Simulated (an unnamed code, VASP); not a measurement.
## ZnSe (Stilleite) in two plane-wave programs

Wanted: the spread between two codes on one cell, functional and k mesh. The cell is taken from a series of runs on this material, whose earlier steps may have relaxed, scaled, displaced or heated it; both programs get it as it stands.

Main program and level: unnamed code; plane waves, with VASP 6.6.1 beside it; zone-centre phonons at LDA.

### Step 1. The structure

It takes space group F-43m (No. 216, cubic). Conventional cell: a = 5.639 Å, b = 5.639 Å, c = 5.639 Å, α = 90.00°, β = 90.00°, γ = 90.00°. Nearest to Zn lie 4 Se at 2.44 Å. Se has 4 Zn at 2.44 Å nearest. Farther neighbours and most contacts between anions are not listed.

Structure file:

```xyz
2
Lattice="0.0000 2.8196 2.8196 2.8196 0.0000 2.8196 2.8196 2.8196 0.0000" Properties=species:S:1:pos:R:3 pbc="T T T"
Zn    0.0000    0.0000    0.0000
Se    4.2293    4.2293    4.2293
```

### Step 2. VASP: zone-centre phonons, LDA

Second derivatives magnify differences that forces hide, and they need a tight electronic threshold.

Lines of VASP's logs that name or quote its potential files are left out.

Input file INCAR:

```
SYSTEM = ZnSe
PREC = Accurate
ENCUT = 500
EDIFF = 1E-08
NELM = 120
ISMEAR = 0
SIGMA = 0.01
LREAL = .FALSE.
ALGO = Normal
GGA = CA
NBANDS = 15
LORBIT = 11
LWAVE = .FALSE.
LCHARG = .FALSE.
ISIF = 2
IBRION = 8
LEPSILON = .TRUE.
LASPH = .TRUE.
GGA_COMPAT = .FALSE.
EFERMI = MIDGAP
KPAR = 2
```

Input file POSCAR:

```
ZnSe
1.0
    0.0000000000      2.8195595587      2.8195595587
    2.8195595587      0.0000000000      2.8195595587
    2.8195595587      2.8195595587      0.0000000000
Zn Se
1 1
Direct
    0.0000000000      0.0000000000      0.0000000000
    0.7500000000      0.7500000000      0.7500000000
```

Input file KPOINTS:

```
Automatic mesh
0
Gamma
9 9 9
0 0 0
```

The projector-augmented-wave data sets are Zn and Se (LDA family, release 64).

Run with:

```bash
$ mpirun -np 2 vasp_std
```

Numbers of over 12 decimals in the logs are rounded to 6 here.

The program printed:

```text
[banner, memory and clock lines left out]
running    2 mpi-ranks, on    1 nodes
 distrk:  each k-point on    1 cores,    2 groups
 distr:  one band on    1 cores,    1 groups

 POSCAR found type information on POSCAR ZnSe
 POSCAR found :  2 types and       2 ions
 LDA part: xc-table for (Slater(with rela. corr.)+CA(PZ))
 , standard interpolation
 POSCAR, INCAR and KPOINTS ok, starting setup
 FFT: planning ... GRIDC
 FFT: planning ... GRID_SOFT
 FFT: planning ... GRID
 WAVECAR not read
 entering main loop
       N       E                     dE             d eps       ncg     rms          rms(c)
DAV:   1     0.871281882651E+02    0.87128E+02   -0.86371E+03  1050   0.133E+03
DAV:   2    -0.204026038581E+01   -0.89168E+02   -0.84142E+02  1176   0.259E+02
DAV:   3    -0.762149284132E+01   -0.55812E+01   -0.55600E+01  1253   0.642E+01
DAV:   4    -0.766961477828E+01   -0.48122E-01   -0.48116E-01  1267   0.644E+00
DAV:   5    -0.766986976730E+01   -0.25499E-03   -0.25499E-03  1337   0.423E-01    0.491E+00
DAV:   6    -0.739197346802E+01    0.27790E+00   -0.59099E-01  1486   0.265E+01    0.374E+00
DAV:   7    -0.736705795776E+01    0.24916E-01   -0.15527E-01  1211   0.396E+00    0.155E+00
DAV:   8    -0.736275533532E+01    0.43026E-02   -0.33565E-03  1580   0.755E-01    0.409E-01
DAV:   9    -0.736221413027E+01    0.54121E-03   -0.90844E-04  1190   0.252E-01    0.595E-02
DAV:  10    -0.736223073953E+01   -0.16609E-04   -0.95623E-05  1275   0.100E-01    0.164E-02
DAV:  11    -0.736222596197E+01    0.47776E-05   -0.11413E-05  1596   0.566E-02    0.386E-03
DAV:  12    -0.736222604393E+01   -0.81955E-07   -0.19986E-06  1239   0.101E-02    0.127E-03
DAV:  13    -0.736222605958E+01   -0.15650E-07   -0.66354E-08  1302   0.301E-03    0.493E-04
DAV:  14    -0.736222606014E+01   -0.56502E-09   -0.25850E-09   721   0.629E-04
   1 F= -.73622261E+01 E0= -.73622261E+01  d E =0.000000E+00
 Linear response reoptimize wavefunctions to high precision
DAV:   1    -0.736222605961E+01    0.52842E-09   -0.14258E-09  1043   0.649E-04
DAV:   2    -0.736222605971E+01   -0.92314E-10   -0.51301E-10   609   0.172E-04
 Linear response G [H, r] |phi>, progress :
  Direction:   1
       N       E                     dE             d eps       ncg     rms
RMM:   1    -0.531041422092E+02   -0.53104E+02    0.16318E+02  1732   0.681E+01
RMM:   2    -0.550059180503E+02   -0.19018E+01   -0.94625E+00  1794   0.226E+01
RMM:   3    -0.551340418050E+02   -0.12812E+00   -0.28573E-01  1861   0.471E+00
RMM:   4    -0.551502031515E+02   -0.16161E-01    0.68086E-03  1970   0.944E-01
RMM:   5    -0.551521860429E+02   -0.19829E-02    0.10267E-02  1986   0.247E-01
RMM:   6    -0.551530099599E+02   -0.82392E-03    0.44323E-03  2042   0.699E-02
RMM:   7    -0.551532844016E+02   -0.27444E-03    0.19223E-03  2015   0.227E-02
RMM:   8    -0.551534032873E+02   -0.11889E-03    0.77257E-04  1765   0.812E-03
RMM:   9    -0.551534507862E+02   -0.47499E-04    0.39739E-04  1590   0.328E-03
RMM:  10    -0.551534683182E+02   -0.17532E-04    0.93161E-05  1473   0.160E-03
RMM:  11    -0.551534752315E+02   -0.69133E-05   -0.31681E-06  1307   0.105E-03
RMM:  12    -0.551534772831E+02   -0.20516E-05   -0.32842E-05  1151   0.855E-04
RMM:  13    -0.551534791276E+02   -0.18445E-05   -0.10696E-06  1049   0.790E-04
RMM:  14    -0.551534791989E+02   -0.71328E-07   -0.41467E-05   971   0.769E-04
RMM:  15    -0.551534796953E+02   -0.49635E-06   -0.34186E-05   892   0.766E-04
RMM:  16    -0.551534801962E+02   -0.50093E-06   -0.38971E-05   828   0.773E-04
 Linear response G [H, r] |phi>, progress :
  Direction:   2
       N       E                     dE             d eps       ncg     rms
RMM:   1    -0.539722292950E+02   -0.53972E+02    0.13477E+02  1719   0.664E+01
RMM:   2    -0.569139755659E+02   -0.29417E+01   -0.88619E+00  1778   0.215E+01
RMM:   3    -0.569990387563E+02   -0.85063E-01   -0.22565E-01  1855   0.433E+00
RMM:   4    -0.570127083294E+02   -0.13670E-01    0.80125E-03  1969   0.891E-01
RMM:   5    -0.570146705717E+02   -0.19622E-02    0.10249E-02  1972   0.234E-01
RMM:   6    -0.570154830487E+02   -0.81248E-03    0.43697E-03  2034   0.672E-02
RMM:   7    -0.570157572972E+02   -0.27425E-03    0.18473E-03  1986   0.220E-02
RMM:   8    -0.570158757806E+02   -0.11848E-03    0.69957E-04  1751   0.792E-03
RMM:   9    -0.570159204257E+02   -0.44645E-04    0.28568E-04  1567   0.323E-03
RMM:  10    -0.570159368313E+02   -0.16406E-04    0.17166E-04  1458   0.159E-03
RMM:  11    -0.570159422164E+02   -0.53851E-05    0.15867E-04  1289   0.100E-03
RMM:  12    -0.570159456358E+02   -0.34193E-05    0.90230E-05  1144   0.807E-04
RMM:  13    -0.570159456819E+02   -0.46130E-07    0.11383E-04  1038   0.759E-04
RMM:  14    -0.570159470073E+02   -0.13254E-05    0.88969E-05   969   0.705E-04
RMM:  15    -0.570159468378E+02    0.16952E-06    0.92450E-05   861   0.709E-04
RMM:  16    -0.570159471999E+02   -0.36210E-06    0.78704E-05   817   0.726E-04
 Linear response G [H, r] |phi>, progress :
  Direction:   3
[...]
RMM:  16    -0.441028844474E+02   -0.21246E-06    0.10944E-05   757   0.409E-04
 Linear response to external field (no local field effect), progress :
  Direction:   1
       N       E                     dE             d eps       ncg     rms          rms(c)
RMM:   1    -0.976804499509E+00   -0.97680E+00   -0.42369E+00  1493   0.379E+00
[...]
RMM:   2    -0.942804197546E+00   -0.10846E+00   -0.15737E-02  6554   0.694E-01    0.143E+00
RMM:   3    -0.902590982511E+00    0.40213E-01   -0.24578E-02  6364   0.855E-01    0.772E-01
RMM:   4    -0.917845970222E+00   -0.15255E-01   -0.28583E-02  6604   0.888E-01    0.142E-01
RMM:   5    -0.925971913920E+00   -0.81259E-02   -0.10848E-03  6604   0.189E-01    0.298E-02
RMM:   6    -0.926883908692E+00   -0.91199E-03   -0.13377E-05  6321   0.457E-02    0.156E-02
RMM:   7    -0.927126421980E+00   -0.24251E-03    0.76360E-06  6636   0.134E-02    0.132E-03
RMM:   8    -0.927144815346E+00   -0.18393E-04    0.11715E-06  6435   0.274E-03    0.895E-04
RMM:   9    -0.927143732349E+00    0.10830E-05    0.39604E-07  6832   0.930E-04    0.793E-05
RMM:  10    -0.927145946433E+00   -0.22141E-05   -0.58232E-08  5460   0.240E-04    0.324E-05
RMM:  11    -0.927146430033E+00   -0.48360E-06    0.15007E-07  4828   0.113E-04    0.819E-06
 change of polarisation eV/A/(eV/A) component  1 :     1.757     0.442     0.220
 dielectric tensor                  component  1 :     8.094     1.784     0.888
 Linear response to external field, progress :
  Direction:   2
       N       E                     dE             d eps       ncg     rms          rms(c)
RMM:   1    -0.833760352206E+00   -0.83376E+00   -0.35532E+00  5234   0.361E+00
RMM:   2    -0.942822763941E+00   -0.10906E+00   -0.15871E-02  6556   0.695E-01    0.143E+00
RMM:   3    -0.902587609142E+00    0.40235E-01   -0.24643E-02  6362   0.855E-01    0.772E-01
RMM:   4    -0.917856635505E+00   -0.15269E-01   -0.28703E-02  6601   0.889E-01    0.142E-01
RMM:   5    -0.925985008746E+00   -0.81284E-02   -0.11068E-03  6600   0.189E-01    0.298E-02
RMM:   6    -0.926885407831E+00   -0.90040E-03   -0.20016E-05  6319   0.457E-02    0.156E-02
RMM:   7    -0.927130379302E+00   -0.24497E-03    0.67727E-06  6626   0.134E-02    0.132E-03
RMM:   8    -0.927148772397E+00   -0.18393E-04    0.96280E-07  6426   0.273E-03    0.896E-04
RMM:   9    -0.927147646161E+00    0.11262E-05    0.37299E-07  6832   0.928E-04    0.825E-05
RMM:  10    -0.927149896513E+00   -0.22504E-05   -0.23642E-08  5503   0.241E-04    0.319E-05
RMM:  11    -0.927150358872E+00   -0.46236E-06    0.13980E-07  4837   0.113E-04    0.842E-06
 change of polarisation eV/A/(eV/A) component  2 :     0.421     1.757     0.176
 dielectric tensor                  component  2 :     1.700     8.094     0.710
 Linear response to external field, progress :
  Direction:   3
       N       E                     dE             d eps       ncg     rms          rms(c)
RMM:   1    -0.833766381760E+00   -0.83377E+00   -0.35533E+00  5235   0.361E+00
RMM:   2    -0.942801489631E+00   -0.10904E+00   -0.15697E-02  6553   0.695E-01    0.143E+00
RMM:   3    -0.902591668629E+00    0.40210E-01   -0.24577E-02  6366   0.855E-01    0.772E-01
RMM:   4    -0.917849053644E+00   -0.15257E-01   -0.28563E-02  6604   0.888E-01    0.142E-01
RMM:   5    -0.925980049392E+00   -0.81310E-02   -0.10902E-03  6598   0.189E-01    0.298E-02
RMM:   6    -0.926889827163E+00   -0.90978E-03   -0.16236E-05  6321   0.456E-02    0.156E-02
RMM:   7    -0.927133593589E+00   -0.24377E-03    0.70588E-06  6627   0.133E-02    0.131E-03
RMM:   8    -0.927151558356E+00   -0.17965E-04    0.13669E-06  6433   0.271E-03    0.894E-04
RMM:   9    -0.927150575912E+00    0.98244E-06    0.45581E-07  6825   0.931E-04    0.814E-05
RMM:  10    -0.927152792470E+00   -0.22166E-05    0.68010E-10  5522   0.243E-04    0.323E-05
RMM:  11    -0.927153256268E+00   -0.46380E-06    0.15715E-07  4832   0.115E-04    0.851E-06
 change of polarisation eV/A/(eV/A) component  3 :     0.335     0.327     1.757
 dielectric tensor                  component  3 :     1.353     1.318     8.094
 Linear response DOF=           2
 Linear response progress:
  Degree of freedom:   1/  2
       N       E                     dE             d eps       ncg     rms          rms(c)
RMM:   1    -0.212948727179E+00   -0.21295E+00   -0.12919E-02  5237   0.203E+00
RMM:   2    -0.211255204639E+00    0.16935E-02   -0.23784E-03  5966   0.364E-01    0.846E-02
RMM:   3    -0.210998951338E+00    0.25625E-03   -0.47025E-05  6742   0.449E-02    0.508E-02
RMM:   4    -0.210674781363E+00    0.32417E-03   -0.16146E-05  6933   0.275E-02    0.261E-03
RMM:   5    -0.210692794129E+00   -0.18013E-04   -0.20432E-06  7175   0.533E-03    0.625E-04
RMM:   6    -0.210689232753E+00    0.35614E-05    0.51506E-07  7298   0.102E-03    0.346E-04
RMM:   7    -0.210689074272E+00    0.15848E-06   -0.90323E-08  7096   0.311E-04    0.337E-05
RMM:   8    -0.210688771198E+00    0.30307E-06    0.10488E-07  7236   0.999E-05    0.125E-05
RMM:   9    -0.210688790536E+00   -0.19338E-07   -0.13183E-08  7438   0.356E-05    0.426E-06
RMM:  10    -0.210688787431E+00    0.31047E-08    0.21786E-08  6811   0.121E-05    0.197E-06
 first order change of Fermi-energy   0.24310E+00
 force on displaced ion       1 direction 1 :  -5.579   0.000   0.000
 Born effective charge ion    1 direction 1 :   2.035   0.000   0.000
 Linear response progress:
  Degree of freedom:   2/  2
       N       E                     dE             d eps       ncg     rms          rms(c)
RMM:   1    -0.826664710068E-01   -0.82666E-01    0.10409E-01  9003   0.172E+00
RMM:   2    -0.821220173029E-01    0.54445E-03   -0.30577E-03  5945   0.481E-01    0.116E-01
RMM:   3    -0.822767145725E-01   -0.15470E-03   -0.16108E-04  6564   0.989E-02    0.633E-02
RMM:   4    -0.825523160650E-01   -0.27560E-03   -0.52656E-05  6659   0.442E-02    0.783E-03
RMM:   5    -0.825568713617E-01   -0.45553E-05   -0.45969E-06  6694   0.836E-03    0.374E-03
RMM:   6    -0.825481660256E-01    0.87053E-05   -0.57531E-07  6670   0.218E-03    0.152E-03
RMM:   7    -0.825444984520E-01    0.36676E-05   -0.74488E-09  6691   0.838E-04    0.290E-04
RMM:   8    -0.825463657064E-01   -0.18673E-05   -0.36011E-09  6915   0.273E-04    0.397E-05
RMM:   9    -0.825465151483E-01   -0.14944E-06   -0.12073E-08  6884   0.859E-05    0.120E-05
RMM:  10    -0.825464051858E-01    0.10996E-06    0.24852E-09  6973   0.217E-05    0.452E-06
RMM:  11    -0.825464228763E-01   -0.17691E-07   -0.66462E-10  6157   0.778E-06    0.180E-06
RMM:  12    -0.825464274881E-01   -0.46118E-08    0.85008E-11  3918   0.341E-06    0.188E-07
 first order change of Fermi-energy  -0.24285E+00
 force on displaced ion       2 direction 1 :  -5.585  -0.000  -0.000
 Born effective charge ion    2 direction 1 :  -2.066   0.000   0.000
 Born effective charges drift removed
 Linear response finished
```

Parts of OUTCAR (step 2):

```text
ion  position               nearest neighbor table
   1  0.000  0.000  0.000-   2 2.44   2 2.44   2 2.44   2 2.44
   2  0.750  0.750  0.750-   1 2.44   1 2.44   1 2.44   1 2.44

  LATTYP: Found a face centered cubic cell.
 ALAT       =     5.6391191174

 Subroutine GETGRP returns: Found 24 space group operations
 (whereof 24 operations were pure point group operations)

The static configuration has the point symmetry T_d .

 Found     35 irreducible k-points:

   k-points           NKPTS =     35   k-points in BZ     NKDIM =     35   number of bands    NBANDS=     15

   dimension x,y,z NGX =    30 NGY =   30 NGZ =   30
   dimension x,y,z NGXF=    60 NGYF=   60 NGZF=   60

   ENCUT  =  500.0 eV  36.75 Ry    6.06 a.u.   7.27  7.27  7.27*2*pi/ulx,y,z

   NELECT =      18.0000    total number of electrons

 k-points in reciprocal lattice and weights: Automatic mesh
   0.00000000  0.00000000  0.00000000       0.001
   0.11111111  0.00000000  0.00000000       0.011
   0.22222222  0.00000000  0.00000000       0.011
   0.33333333  0.00000000  0.00000000       0.011
   0.44444444  0.00000000  0.00000000       0.011
   0.11111111  0.11111111  0.00000000       0.008
   0.22222222  0.11111111  0.00000000       0.033
   0.33333333  0.11111111  0.00000000       0.033
   0.44444444  0.11111111  0.00000000       0.033
[...]
-0.33333333  0.44444444  0.11111111       0.033
  -0.33333333  0.44444444  0.22222222       0.033

 average (electrostatic) potential at core
       1 -38.1045       2 -62.0784

  Total       -0.6159493     -0.6159493     -0.6159493      0.0000000      0.0000000      0.0000000
  in kB      -22.0131281    -22.0131281    -22.0131281      0.0000000      0.0000000      0.0000000
  external PRESSURE =     -22.0131281 kB  Pullay stress =       0.0000000 kB

  energy-cutoff  :      500.00
  volume of cell :       44.83
      direct lattice vectors                 reciprocal lattice vectors
     0.000000000  2.819559559  2.819559559    -0.177332661  0.177332661  0.177332661
     2.819559559  0.000000000  2.819559559     0.177332661 -0.177332661  0.177332661
     2.819559559  2.819559559  0.000000000     0.177332661  0.177332661 -0.177332661

 POSITION                                       TOTAL-FORCE (eV/Angst)
 -----------------------------------------------------------------------------------
      0.00000      0.00000      0.00000         0.000000      0.000000      0.000000
      4.22934      4.22934      4.22934        -0.000000     -0.000000     -0.000000
 -----------------------------------------------------------------------------------
    total drift:                                0.000000      0.000000      0.000000

 MACROSCOPIC STATIC DIELECTRIC TENSOR (including local field effects in DFT)
 ------------------------------------------------------
           8.093680     0.000000     0.000000
           0.000000     8.093680     0.000000
           0.000000    -0.000000     8.093680
 ------------------------------------------------------

 PIEZOELECTRIC TENSOR (including local field effects)  for field in x, y, z        (C/m^2)
          XX          YY          ZZ          XY          YZ          ZX
  --------------------------------------------------------------------------------
  x     0.00000    -0.00000    -0.00000     0.00000     0.71491     0.00000
  y     0.00000    -0.00000     0.00000     0.00000     0.00000     0.71491
  z     0.00000     0.00000     0.00000     0.71491     0.00000     0.00000

 BORN EFFECTIVE CHARGES (including local field effects) (in |e|, cummulative output)
 ---------------------------------------------------------------------------------
 ion    1
    1     2.05118     0.00000    -0.00000
    2     0.00000     2.05118     0.00000
    3    -0.00000     0.00000     2.05118
 ion    2
    1    -2.05118     0.00000     0.00000
    2     0.00000    -2.05118     0.00000
    3     0.00000    -0.00000    -2.05118

 Eigenvectors and eigenvalues of the dynamical matrix
 ----------------------------------------------------

   1 f  =    6.175518 THz    38.801925 2PiTHz  205.993114 cm-1    25.539880 meV
             X         Y         Z           dx          dy          dz
      0.000000  0.000000  0.000000     0.000000    0.739416    0.000000
      4.229339  4.229339  4.229339     0.000000   -0.673249    0.000000

   2 f  =    6.175518 THz    38.801925 2PiTHz  205.993114 cm-1    25.539880 meV
             X         Y         Z           dx          dy          dz
      0.000000  0.000000  0.000000     0.739416    0.000000    0.000000
      4.229339  4.229339  4.229339    -0.673249    0.000000    0.000000

   3 f  =    6.175518 THz    38.801925 2PiTHz  205.993114 cm-1    25.539880 meV
             X         Y         Z           dx          dy          dz
      0.000000  0.000000  0.000000     0.000000    0.000000    0.739416
      4.229339  4.229339  4.229339     0.000000    0.000000   -0.673249

   4 f/i=    0.001664 THz     0.010456 2PiTHz    0.055507 cm-1     0.006882 meV
             X         Y         Z           dx          dy          dz
      0.000000  0.000000  0.000000    -0.673249    0.000000    0.000000
      4.229339  4.229339  4.229339    -0.739416    0.000000    0.000000

   5 f/i=    0.001664 THz     0.010456 2PiTHz    0.055507 cm-1     0.006882 meV
             X         Y         Z           dx          dy          dz
      0.000000  0.000000  0.000000     0.000000   -0.673249    0.000000
      4.229339  4.229339  4.229339     0.000000   -0.739416    0.000000

   6 f/i=    0.001664 THz     0.010456 2PiTHz    0.055507 cm-1     0.006882 meV
             X         Y         Z           dx          dy          dz
      0.000000  0.000000  0.000000     0.000000    0.000000   -0.673249
      4.229339  4.229339  4.229339     0.000000    0.000000   -0.739416

 MACROSCOPIC STATIC DIELECTRIC TENSOR IONIC CONTRIBUTION
 ------------------------------------------------------
           3.042491     0.000000    -0.000000
           0.000000     3.042491     0.000000
          -0.000000     0.000000     3.042491
 ------------------------------------------------------

 ELASTIC MODULI CONTR FROM IONIC RELAXATION (kBar)
 Direction    XX          YY          ZZ          XY          YZ          ZX
 --------------------------------------------------------------------------------
 XX          -0.0000      0.0000      0.0000     -0.0000      0.0000      0.0000
 YY           0.0000     -0.0000      0.0000     -0.0000     -0.0000     -0.0000
 ZZ           0.0000      0.0000     -0.0000      0.0000     -0.0000      0.0000
 XY          -0.0000     -0.0000      0.0000   -154.6069      0.0000      0.0000
 YZ           0.0000     -0.0000     -0.0000      0.0000   -154.6069      0.0000
 ZX           0.0000     -0.0000      0.0000      0.0000      0.0000   -154.6069
 --------------------------------------------------------------------------------

 PIEZOELECTRIC TENSOR IONIC CONTR  for field in x, y, z        (C/m^2)
          XX          YY          ZZ          XY          YZ          ZX
  --------------------------------------------------------------------------------
  x     0.00000    -0.00000    -0.00000     0.00000    -0.64536     0.00000
  y     0.00000    -0.00000     0.00000     0.00000     0.00000    -0.64536
  z    -0.00000    -0.00000     0.00000    -0.64536     0.00000    -0.00000
```

### Correction: too coarse a k mesh for the dielectric tensor

The dielectric tensor of VASP's phonon run in step 2 comes from a 9×9×9 mesh. It converges far more slowly with the k mesh than the energy does, because the transitions with the least energy weigh most and often lie in a small part of the zone. VASP doesn't warn of that, so only denser meshes can show it.

The rerun has a denser mesh (without the modes, to save time). Changes to INCAR:

```diff
-IBRION = 8
-KPAR = 2
+KPAR = 16
```

KPOINTS:

```
Automatic mesh
0
Gamma
18 18 18
0 0 0
```

KPAR shares the k points among the ranks. The runs of the test:

| run | k mesh | ε∞ xx | Born charge xx of the first Zn (e) | Born charge xx of the first Se (e) |
| --- | --- | --- | --- | --- |
| first run | 9×9×9 | 8.094 | 2.051 | -2.051 |
| the same again | 9×9×9 | 8.094 | 2.051 | -2.051 |
| test | 14×14×14 | 7.617 | 2.029 | -2.029 |
| rerun | 18×18×18 | 7.563 | 2.027 | -2.027 |

The last two rows agree within 0.055 in ε∞ and 0.002 e, so these results are converged in this setting to about that. The first run was on 2 MPI ranks of Intel Xeon Platinum 8375C at 2.90GHz (Ice Lake), shared host. The new runs used another build of VASP 6.6.1, on 16 MPI ranks of AMD EPYC (Zen 3) in a virtual machine, shared host.

ε∞ xx goes from 8.094 to 7.563 (-6.6 %). These values supersede the first ones. Other numbers and conclusions above still rest on the first settings, and may be off too.

(Part 1 of 2 ends here.)

[Lines on the potential files, build, host, timing and source positions are cut from VASP's logs without a mark.]

[Logs are printed without paths, hosts, clocks, repeated set-up lines and the standing remarks that a program may print on its own settings, such as how far it seeks lower states.]

[Hosts, paths, dates, database ids (printed as entryN), source tags and the programs' standing remarks are cut or masked in the printed files.]
